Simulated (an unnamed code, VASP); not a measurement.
## SiGe: VASP beside the unnamed code

Aim: how closely do two programs agree when they are given the same cell, functional and k mesh? The cell is taken from a series of runs on this material, whose earlier steps may have relaxed, scaled, displaced or heated it; both programs get it as it stands.

Calculated with the unnamed code; plane waves, with VASP 6.6.1 beside it; PBE.

## 1. Starting point

The cell holds 2 atoms: 1 Si and 1 Ge. Its edges and angles: a = 4.138 Å, b = 3.991 Å, c = 24.900 Å, α = 90.0°, β = 90.0°, γ = 121.2°. Vacuum lies along c.

## 2. VASP: zone-centre phonons, PBE

Second derivatives magnify differences that forces hide, and they need a tight electronic threshold.

Lines of VASP's logs that name or quote its potential files are left out.

Input file INCAR:

```
SYSTEM = SiGe
PREC = Accurate
ENCUT = 500
EDIFF = 1E-08
NELM = 120
ISMEAR = 1
SIGMA = 0.2
LREAL = .FALSE.
ALGO = Normal
GGA = PE
NBANDS = 15
LORBIT = 11
LWAVE = .FALSE.
LCHARG = .FALSE.
ISIF = 2
LDIPOL = .TRUE.
IDIPOL = 3
DIPOL = 0.5 0.5 0.402
LVHAR = .TRUE.
IBRION = 8
LASPH = .TRUE.
GGA_COMPAT = .FALSE.
EFERMI = MIDGAP
NELMDL = -8
KPAR = 2
```

Input file POSCAR:

```
SiGe
1.0
    4.1383256151      0.0000000000      0.0000000000
   -2.0691628076      3.4132334399      0.0000000000
    0.0000000000      0.0000000000     24.9000000000
Si Ge
1 1
Direct
    0.3312796824      0.6625593647      0.4125717935
    0.6687203176      0.3374406353      0.3906410579
```

Input file KPOINTS:

```
Automatic mesh
0
Gamma
12 12 1
0 0 0
```

PAW data sets: Si and Ge_d (PBE family, release 64).

The run is started by

```
mpirun -np 2 vasp_std
```

Numbers of over 12 decimals in the logs are rounded to 6 here.

The program printed:

```text
[banner, memory and clock lines left out]
running    2 mpi-ranks, on    1 nodes
 distrk:  each k-point on    1 cores,    2 groups
 distr:  one band on    1 cores,    1 groups

 POSCAR found type information on POSCAR SiGe
 POSCAR found :  2 types and       2 ions
 LDA part: xc-table for (Slater+PW92), standard interpolation
 POSCAR, INCAR and KPOINTS ok, starting setup
 FFT: planning ... GRIDC
 FFT: planning ... GRID_SOFT
 FFT: planning ... GRID
 WAVECAR not read
 entering main loop
       N       E                     dE             d eps       ncg     rms          rms(c)
DAV:   1     0.805470815198E+02    0.80547E+02   -0.77270E+03  1562   0.928E+02
DAV:   2    -0.764293957996E+00   -0.81311E+02   -0.78552E+02  1543   0.195E+02
DAV:   3    -0.849268532389E+01   -0.77284E+01   -0.77021E+01  1671   0.717E+01
DAV:   4    -0.886143697428E+01   -0.36875E+00   -0.36853E+00  1811   0.201E+01
DAV:   5    -0.888057017108E+01   -0.19133E-01   -0.19133E-01  1943   0.376E+00
DAV:   6    -0.888087608337E+01   -0.30591E-03   -0.30591E-03  1946   0.493E-01
DAV:   7    -0.888089119712E+01   -0.15114E-04   -0.15113E-04  2108   0.967E-02
DAV:   8    -0.888089158029E+01   -0.38318E-06   -0.38340E-06  1999   0.145E-02    0.340E+00
DAV:   9    -0.877454318422E+01    0.10635E+00   -0.62150E-02  1703   0.186E+00    0.201E+00
DAV:  10    -0.871146901364E+01    0.63074E-01   -0.13366E-01  1787   0.248E+00    0.177E-01
DAV:  11    -0.871193635577E+01   -0.46734E-03   -0.13488E-02  1790   0.107E+00    0.134E-01
DAV:  12    -0.871124504315E+01    0.69131E-03   -0.91343E-04  1982   0.215E-01    0.875E-02
DAV:  13    -0.871028646621E+01    0.95858E-03   -0.55234E-04  1766   0.104E-01    0.272E-02
DAV:  14    -0.871008347114E+01    0.20300E-03   -0.16317E-04  1787   0.584E-02    0.236E-02
[...]
DAV:  20    -0.871070695097E+01   -0.48958E-04   -0.25165E-06  1654   0.398E-03    0.500E-04
DAV:  21    -0.871072031161E+01   -0.13361E-04   -0.33303E-07  1717   0.144E-03    0.277E-04
DAV:  22    -0.871072994105E+01   -0.96294E-05   -0.43640E-07  1456   0.135E-03    0.106E-04
DAV:  23    -0.871073149135E+01   -0.15503E-05   -0.25884E-08  1434   0.502E-04    0.549E-05
DAV:  24    -0.871073229786E+01   -0.80651E-06   -0.18468E-08  1315   0.335E-04    0.263E-05
DAV:  25    -0.871073238712E+01   -0.89263E-07   -0.61648E-10  1401   0.121E-04    0.939E-06
DAV:  26    -0.871073241902E+01   -0.31904E-07   -0.31677E-10  1184   0.866E-05    0.471E-06
DAV:  27    -0.871073242705E+01   -0.80286E-08    0.28208E-11  1156   0.543E-05
   1 F= -.87107324E+01 E0= -.87104771E+01  d E =-.766020E-03
 Linear response reoptimize wavefunctions to high precision
DAV:   1    -0.871073242742E+01   -0.36925E-09    0.12601E-10  1303   0.352E-05
DAV:   2    -0.871073242740E+01    0.19099E-10    0.14127E-10  1289   0.222E-05
 Linear response DOF=           6
 Linear response progress:
  Degree of freedom:   1/  6
       N       E                     dE             d eps       ncg     rms          rms(c)
RMM:   1    -0.203342553495E-01   -0.20334E-01    0.78370E-03  4928   0.119E+00
RMM:   2    -0.177977978478E-01    0.25365E-02   -0.35839E-03  3827   0.431E-01    0.789E-02
RMM:   3    -0.178568229969E-01   -0.59025E-04   -0.10227E-04  3977   0.146E-01    0.475E-02
RMM:   4    -0.179951762748E-01   -0.13835E-03   -0.49064E-05  4170   0.646E-02    0.434E-03
RMM:   5    -0.179816640641E-01    0.13512E-04   -0.56679E-06  4662   0.189E-02    0.301E-03
RMM:   6    -0.179711572400E-01    0.10507E-04   -0.70777E-07  4558   0.705E-03    0.930E-04
RMM:   7    -0.179708862702E-01    0.27097E-06   -0.63614E-08  4479   0.260E-03    0.211E-04
RMM:   8    -0.179714540408E-01   -0.56777E-06   -0.10392E-08  4935   0.984E-04    0.719E-05
RMM:   9    -0.179716687028E-01   -0.21466E-06    0.18668E-08  4556   0.272E-04    0.282E-05
RMM:  10    -0.179717071767E-01   -0.38474E-07    0.34926E-08  4834   0.115E-04    0.992E-06
RMM:  11    -0.179717314143E-01   -0.24238E-07    0.12736E-08  4542   0.468E-05    0.360E-06
RMM:  12    -0.179717401403E-01   -0.87260E-08    0.22540E-09  5095   0.217E-05    0.229E-06
 first order change of Fermi-energy   0.84259E-03
 force on displaced ion       1 direction 1 : -10.522  -0.005  -0.001
 Linear response progress:
  Degree of freedom:   2/  6
       N       E                     dE             d eps       ncg     rms          rms(c)
RMM:   1    -0.197491125633E-01   -0.19749E-01    0.96591E-03  2609   0.125E+00
RMM:   2    -0.174101966125E-01    0.23389E-02   -0.31299E-03  2229   0.390E-01    0.789E-02
RMM:   3    -0.174980528767E-01   -0.87856E-04    0.60787E-05  2400   0.127E-01    0.476E-02
RMM:   4    -0.176445694208E-01   -0.14652E-03   -0.42024E-05  2467   0.613E-02    0.419E-03
RMM:   5    -0.176363765652E-01    0.81929E-05   -0.47562E-06  2664   0.181E-02    0.302E-03
RMM:   6    -0.176273532189E-01    0.90233E-05   -0.67652E-07  2646   0.692E-03    0.107E-03
RMM:   7    -0.176277360453E-01   -0.38283E-06   -0.45056E-08  2532   0.307E-03    0.236E-04
RMM:   8    -0.176282765119E-01   -0.54047E-06   -0.29556E-08  2844   0.117E-03    0.947E-05
RMM:   9    -0.176285088165E-01   -0.23230E-06    0.71386E-09  2711   0.272E-04    0.366E-05
RMM:  10    -0.176285362187E-01   -0.27402E-07   -0.18129E-10  2574   0.975E-05    0.156E-05
RMM:  11    -0.176285560009E-01   -0.19782E-07   -0.16391E-09  2785   0.660E-05    0.123E-05
[...]
RMM:  11    -0.242059554784E-01    0.14838E-05   -0.31194E-07  2545   0.140E-03    0.131E-04
RMM:  12    -0.242033803918E-01    0.25751E-05   -0.12633E-07  2741   0.721E-04    0.608E-05
RMM:  13    -0.242026162077E-01    0.76418E-06   -0.99751E-09  2769   0.267E-04    0.380E-05
RMM:  14    -0.242020069979E-01    0.60921E-06   -0.99650E-09  2796   0.235E-04    0.140E-05
RMM:  15    -0.242019750173E-01    0.31981E-07   -0.15334E-09  2705   0.909E-05    0.113E-05
RMM:  16    -0.242022036023E-01   -0.22858E-06   -0.16554E-09  2774   0.839E-05    0.632E-06
RMM:  17    -0.242024328181E-01   -0.22922E-06   -0.14152E-09  2567   0.451E-05    0.334E-06
RMM:  18    -0.242026390479E-01   -0.20623E-06   -0.38212E-09  2800   0.399E-05    0.218E-06
RMM:  19    -0.242027690098E-01   -0.12996E-06   -0.31365E-09  2763   0.223E-05    0.107E-06
RMM:  20    -0.242028246900E-01   -0.55680E-07    0.11540E-09  2645   0.144E-05    0.639E-07
RMM:  21    -0.242028406745E-01   -0.15985E-07    0.16877E-09  2520   0.119E-05    0.363E-07
RMM:  22    -0.242028445917E-01   -0.39172E-08    0.14459E-09  2530   0.919E-06    0.185E-07
 first order change of Fermi-energy  -0.26390E+00
 force on displaced ion       1 direction 3 :  -0.000   0.176  -1.549
 Linear response progress:
  Degree of freedom:   4/  6
       N       E                     dE             d eps       ncg     rms          rms(c)
RMM:   1    -0.187336869175E+00   -0.18734E+00    0.69841E+00  2590   0.551E+01
RMM:   2    -0.195156639258E+00   -0.78198E-02   -0.16520E-02  4123   0.961E-01    0.845E-02
RMM:   3    -0.195276470031E+00   -0.11983E-03   -0.12319E-03  4226   0.308E-01    0.491E-02
RMM:   4    -0.195288476888E+00   -0.12007E-04   -0.14404E-04  4412   0.119E-01    0.466E-03
RMM:   5    -0.195287902808E+00    0.57408E-06   -0.23299E-05  4627   0.480E-02    0.223E-03
RMM:   6    -0.195283202978E+00    0.46998E-05   -0.32719E-06  4753   0.191E-02    0.569E-04
RMM:   7    -0.195284968208E+00   -0.17652E-05   -0.61814E-07  4883   0.796E-03    0.313E-04
RMM:   8    -0.195286309873E+00   -0.13417E-05   -0.93989E-08  4890   0.337E-03    0.144E-04
RMM:   9    -0.195287077328E+00   -0.76746E-06   -0.63771E-08  4843   0.151E-03    0.523E-05
RMM:  10    -0.195286744631E+00    0.33270E-06   -0.29179E-08  4784   0.776E-04    0.313E-05
RMM:  11    -0.195286881456E+00   -0.13682E-06   -0.62701E-08  5112   0.361E-04    0.153E-05
RMM:  12    -0.195287008722E+00   -0.12727E-06   -0.77323E-08  4734   0.166E-04    0.489E-06
RMM:  13    -0.195287006969E+00    0.17534E-08   -0.58693E-08  4910   0.928E-05    0.685E-06
 first order change of Fermi-energy  -0.66993E-03
 force on displaced ion       2 direction 1 : -10.404  -0.002  -0.001
 Linear response progress:
  Degree of freedom:   5/  6
       N       E                     dE             d eps       ncg     rms          rms(c)
RMM:   1    -0.186800827811E+00   -0.18680E+00    0.71713E+00  1505   0.556E+01
RMM:   2    -0.194551350868E+00   -0.77505E-02   -0.16621E-02  2419   0.961E-01    0.843E-02
RMM:   3    -0.194665658849E+00   -0.11431E-03   -0.12165E-03  2484   0.308E-01    0.493E-02
RMM:   4    -0.194673944512E+00   -0.82857E-05   -0.14776E-04  2585   0.120E-01    0.470E-03
RMM:   5    -0.194675495700E+00   -0.15512E-05   -0.24479E-05  2725   0.479E-02    0.232E-03
RMM:   6    -0.194674053003E+00    0.14427E-05   -0.32585E-06  2783   0.186E-02    0.636E-04
RMM:   7    -0.194675153446E+00   -0.11004E-05   -0.65955E-07  2807   0.785E-03    0.323E-04
RMM:   8    -0.194676371456E+00   -0.12180E-05   -0.97194E-08  2768   0.332E-03    0.144E-04
RMM:   9    -0.194677034085E+00   -0.66263E-06   -0.18657E-08  2763   0.149E-03    0.476E-05
RMM:  10    -0.194676894257E+00    0.13983E-06   -0.21387E-09  2745   0.738E-04    0.248E-05
RMM:  11    -0.194676968233E+00   -0.73976E-07   -0.37264E-10  2830   0.351E-04    0.145E-05
RMM:  12    -0.194677162616E+00   -0.19438E-06   -0.54241E-09  2805   0.183E-04    0.152E-05
RMM:  13    -0.194677161435E+00    0.11814E-08   -0.16974E-09  2748   0.107E-04    0.673E-06
 first order change of Fermi-energy   0.91685E-02
 force on displaced ion       2 direction 2 :   0.000 -11.489   0.173
 Linear response progress:
  Degree of freedom:   6/  6
       N       E                     dE             d eps       ncg     rms          rms(c)
RMM:   1    -0.197149301111E+00   -0.19715E+00    0.92519E+00  1509   0.641E+01
RMM:   2    -0.205153317312E+00   -0.80040E-02   -0.14813E-02  2636   0.925E-01    0.240E-01
RMM:   3    -0.197602335242E+00    0.75510E-02   -0.99369E-03  2390   0.620E-01    0.711E-02
RMM:   4    -0.197224531940E+00    0.37780E-03   -0.77142E-04  2408   0.301E-01    0.424E-02
RMM:   5    -0.197229148928E+00   -0.46170E-05   -0.27749E-04  2665   0.147E-01    0.221E-02
RMM:   6    -0.197492217276E+00   -0.26307E-03   -0.70117E-05  2455   0.694E-02    0.104E-02
RMM:   7    -0.197629309748E+00   -0.13709E-03   -0.19348E-05  2687   0.285E-02    0.530E-03
RMM:   8    -0.197722089764E+00   -0.92780E-04   -0.17502E-05  2803   0.157E-02    0.276E-03
RMM:   9    -0.197738022115E+00   -0.15932E-04   -0.88445E-06  2704   0.747E-03    0.145E-03
RMM:  10    -0.197753125097E+00   -0.15103E-04   -0.84449E-06  2499   0.828E-03    0.813E-04
RMM:  11    -0.197746988096E+00    0.61370E-05   -0.36699E-06  2540   0.547E-03    0.469E-04
RMM:  12    -0.197741183449E+00    0.58046E-05   -0.32989E-07  2641   0.165E-03    0.281E-04
RMM:  13    -0.197736741237E+00    0.44422E-05   -0.28172E-07  2550   0.223E-03    0.157E-04
RMM:  14    -0.197734837176E+00    0.19041E-05   -0.31151E-08  2794   0.522E-04    0.660E-05
RMM:  15    -0.197733725190E+00    0.11120E-05   -0.13822E-08  2559   0.513E-04    0.246E-05
RMM:  16    -0.197733847114E+00   -0.12192E-06   -0.53499E-09  2796   0.165E-04    0.129E-05
RMM:  17    -0.197733989046E+00   -0.14193E-06   -0.49380E-09  2566   0.163E-04    0.150E-05
RMM:  18    -0.197734590704E+00   -0.60166E-06   -0.37082E-09  2605   0.103E-04    0.633E-06
RMM:  19    -0.197734943508E+00   -0.35280E-06   -0.54054E-10  2627   0.766E-05    0.382E-06
RMM:  20    -0.197735267042E+00   -0.32353E-06    0.87189E-10  2737   0.511E-05    0.149E-06
RMM:  21    -0.197735293408E+00   -0.26366E-07    0.13014E-09  2652   0.273E-05    0.849E-07
RMM:  22    -0.197735311927E+00   -0.18519E-07   -0.17383E-11  2680   0.204E-05    0.475E-07
RMM:  23    -0.197735318455E+00   -0.65274E-08    0.11715E-10  2645   0.173E-05    0.286E-07
 first order change of Fermi-energy   0.41271E+00
 force on displaced ion       2 direction 3 :  -0.000   0.162  -6.270
 Linear response finished
```

From OUTCAR (step 2):

```text
ion  position               nearest neighbor table
   1  0.331  0.663  0.413-   2 2.37   2 2.41   2 2.41
   2  0.669  0.337  0.391-   1 2.37   1 2.41   1 2.41

  LATTYP: Found a base centered orthorhombic cell.
 ALAT       =     4.1383256151
 B/A-ratio  =     1.6495721977
 C/A-ratio  =     6.0169262441

 Subroutine GETGRP returns: Found  2 space group operations
 (whereof  2 operations were pure point group operations)

The static configuration has the point symmetry C_1h.

 Found     43 irreducible k-points:

   k-points           NKPTS =     43   k-points in BZ     NKDIM =     43   number of bands    NBANDS=     15

   dimension x,y,z NGX =    30 NGY =   30 NGZ =  192
   dimension x,y,z NGXF=    60 NGYF=   60 NGZF=  384

   ENCUT  =  500.0 eV  36.75 Ry    6.06 a.u.   7.55  7.28 45.40*2*pi/ulx,y,z

   NELECT =      18.0000    total number of electrons

 k-points in reciprocal lattice and weights: Automatic mesh
   0.00000000  0.00000000  0.00000000       0.007
   0.08333333 -0.00000000  0.00000000       0.028
   0.16666667 -0.00000000  0.00000000       0.028
   0.25000000  0.00000000  0.00000000       0.028
   0.33333333 -0.00000000  0.00000000       0.028
   0.41666667 -0.00000000  0.00000000       0.028
   0.50000000  0.00000000  0.00000000       0.014
   0.00000000  0.08333333  0.00000000       0.014
   0.08333333  0.08333333  0.00000000       0.028
[...]
0.16666667  0.41666667  0.00000000       0.014
   0.00000000  0.50000000  0.00000000       0.007

 dipolmoment           0.000000      0.000000      0.008989 electrons x Angstroem

 average (electrostatic) potential at core
       1 -93.0875       2 -82.4921

  Total       -2.3199409     -0.7813251     -0.0187732      0.0000000      0.0014316     -0.0000000
  in kB      -10.5681142     -3.5592000     -0.0855184      0.0000000      0.0065214     -0.0000000
  external PRESSURE =      -4.7376108 kB  Pullay stress =       0.0000000 kB

  energy-cutoff  :      500.00
  volume of cell :      351.71
      direct lattice vectors                 reciprocal lattice vectors
     4.138325615  0.000000000  0.000000000     0.241643624  0.146488662  0.000000000
    -2.069162808  3.413233440  0.000000000     0.000000000  0.292977324  0.000000000
     0.000000000  0.000000000 24.900000000     0.000000000  0.000000000  0.040160643

 POSITION                                       TOTAL-FORCE (eV/Angst)
 -----------------------------------------------------------------------------------
      0.00000      2.26147     10.27304        -0.000000      0.002316     -0.004249
      2.06916      1.15176      9.72696         0.000000     -0.002316      0.004249
 -----------------------------------------------------------------------------------
    total drift:                               -0.000000      0.000552      0.000039

 Eigenvectors and eigenvalues of the dynamical matrix
 ----------------------------------------------------

   1 f  =   11.782120 THz    74.029243 2PiTHz  393.009220 cm-1    48.726911 meV
             X         Y         Z           dx          dy          dz
      0.000000  2.261470 10.273038     0.000000   -0.849137    0.016330
      2.069163  1.151764  9.726962    -0.000000    0.527783   -0.012034

   2 f  =   11.251098 THz    70.692731 2PiTHz  375.296217 cm-1    46.530780 meV
             X         Y         Z           dx          dy          dz
      0.000000  2.261470 10.273038    -0.850500   -0.000000    0.000000
      2.069163  1.151764  9.726962     0.525974    0.000000   -0.000000

   3 f  =    6.225272 THz    39.114540 2PiTHz  207.652736 cm-1    25.745646 meV
             X         Y         Z           dx          dy          dz
      0.000000  2.261470 10.273038     0.000000    0.016677    0.640970
      2.069163  1.151764  9.726962    -0.000000   -0.010495   -0.767313

   4 f/i=    0.003172 THz     0.019930 2PiTHz    0.105808 cm-1     0.013118 meV
             X         Y         Z           dx          dy          dz
      0.000000  2.261470 10.273038    -0.000000    0.527892   -0.000183
      2.069163  1.151764  9.726962    -0.000000    0.849311   -0.000296

   5 f/i=    0.028417 THz     0.178552 2PiTHz    0.947903 cm-1     0.117525 meV
             X         Y         Z           dx          dy          dz
      0.000000  2.261470 10.273038     0.525974    0.000000    0.000000
      2.069163  1.151764  9.726962     0.850500    0.000000    0.000000

   6 f/i=    2.052192 THz    12.894304 2PiTHz   68.453762 cm-1     8.487181 meV
             X         Y         Z           dx          dy          dz
      0.000000  2.261470 10.273038     0.000000   -0.004265   -0.767392
      2.069163  1.151764  9.726962     0.000000    0.002262   -0.641160

 ELASTIC MODULI CONTR FROM IONIC RELAXATION (kBar)
 Direction    XX          YY          ZZ          XY          YZ          ZX
 --------------------------------------------------------------------------------
 XX        -588.7938   -572.8615   -595.2364      0.0000    -11.6089      0.0000
 YY        -572.8615   -631.9397   -610.8046      0.0000     16.6892     -0.0000
 ZZ        -595.2364   -610.8046   -615.2022      0.0000      0.1493      0.0000
 XY           0.0000      0.0000      0.0000     -7.9776     -0.0000    -10.9027
 YZ         -11.6089     16.6892      0.1493     -0.0000    -10.7291      0.0000
 ZX           0.0000     -0.0000      0.0000    -10.9027      0.0000    -14.9003
 --------------------------------------------------------------------------------

 vacuum level on the upper side and lower side of the slab         1.278         1.163
```

The gap is read on the k-mesh alone, so it is an upper bound where the band edges lie off the mesh. Energies printed during the response cycles are not total energies of the cell. The gap is under twice the smearing width, so the edge states are partly filled and the run can't tell a small gap from a semimetal. Methfessel-Paxton smearing is not meant for a cell with a gap.

## A fault in the set-up: the dipole correction in a response run

The input of VASP's phonon run in step 2 combines linear response (IBRION = 8) with the dipole correction (LDIPOL). VASP doesn't warn of that, but in this version the combination can spoil the modes that move atoms along the normal. The modes show it: a free slab can be moved in any direction at no cost, so three of them must be zero, yet only two lie within 10 cm⁻¹ of zero.

The rerun leaves the dipole correction out. Changes to INCAR:

```diff
-LDIPOL = .TRUE.
-IDIPOL = 3
-DIPOL = 0.5 0.5 0.402
-LVHAR = .TRUE.
-KPAR = 2
+KPAR = 8
```

KPAR shares the k points among the ranks. The runs side by side:

| run | LDIPOL |
| --- | --- |
| first run | on |
| rerun | off |
| finite displacements | on |

The modes in cm⁻¹, with imaginary ones negative and each column sorted, so that a row need not be the same vibration throughout:

| no. | first run | rerun | finite displacements |
| --- | --- | --- | --- |
| 1 | -68.5 | -1.0 | -0.5 |
| 2 | -0.9 | -0.6 | -0.5 |
| 3 | -0.1 | -0.1 | -0.2 |
| 4 | 207.7 | 186.7 | 186.7 |
| 5 | 375.3 | 375.3 | 375.4 |
| 6 | 393.0 | 393.0 | 393.1 |

Finite displacements (IBRION = 6) are an independent check, and do work with the dipole correction. Row by row, the rerun and that check differ by at most 0.5 cm⁻¹. The first run was on 2 MPI ranks of Intel Xeon Platinum 8259CL at 2.50GHz (Skylake/Cascade Lake), shared host. The new runs used another build of VASP 6.6.1, on 8 MPI ranks of AMD EPYC (Zen 3) in a virtual machine, shared host.

Row by row, the first run and the rerun differ most at no. 1 (-68.5 against -1.0 cm⁻¹) and no. 4 (207.7 against 186.7 cm⁻¹). These values supersede the first ones. Other numbers and conclusions above still rest on the first settings, and may be off too.

(Part 1 of 2 ends here.)

[Lines on the potential files, build, host, timing and source positions are cut from VASP's logs without a mark.]

[Logs are printed without paths, hosts, clocks, repeated set-up lines and the standing remarks that a program may print on its own settings, such as how far it seeks lower states.]

[Hosts, paths, dates, database ids (printed as entryN), source tags and the programs' standing remarks are cut or masked in the printed files.]

[VASP runs that did not converge can be left out without a line of their own.]
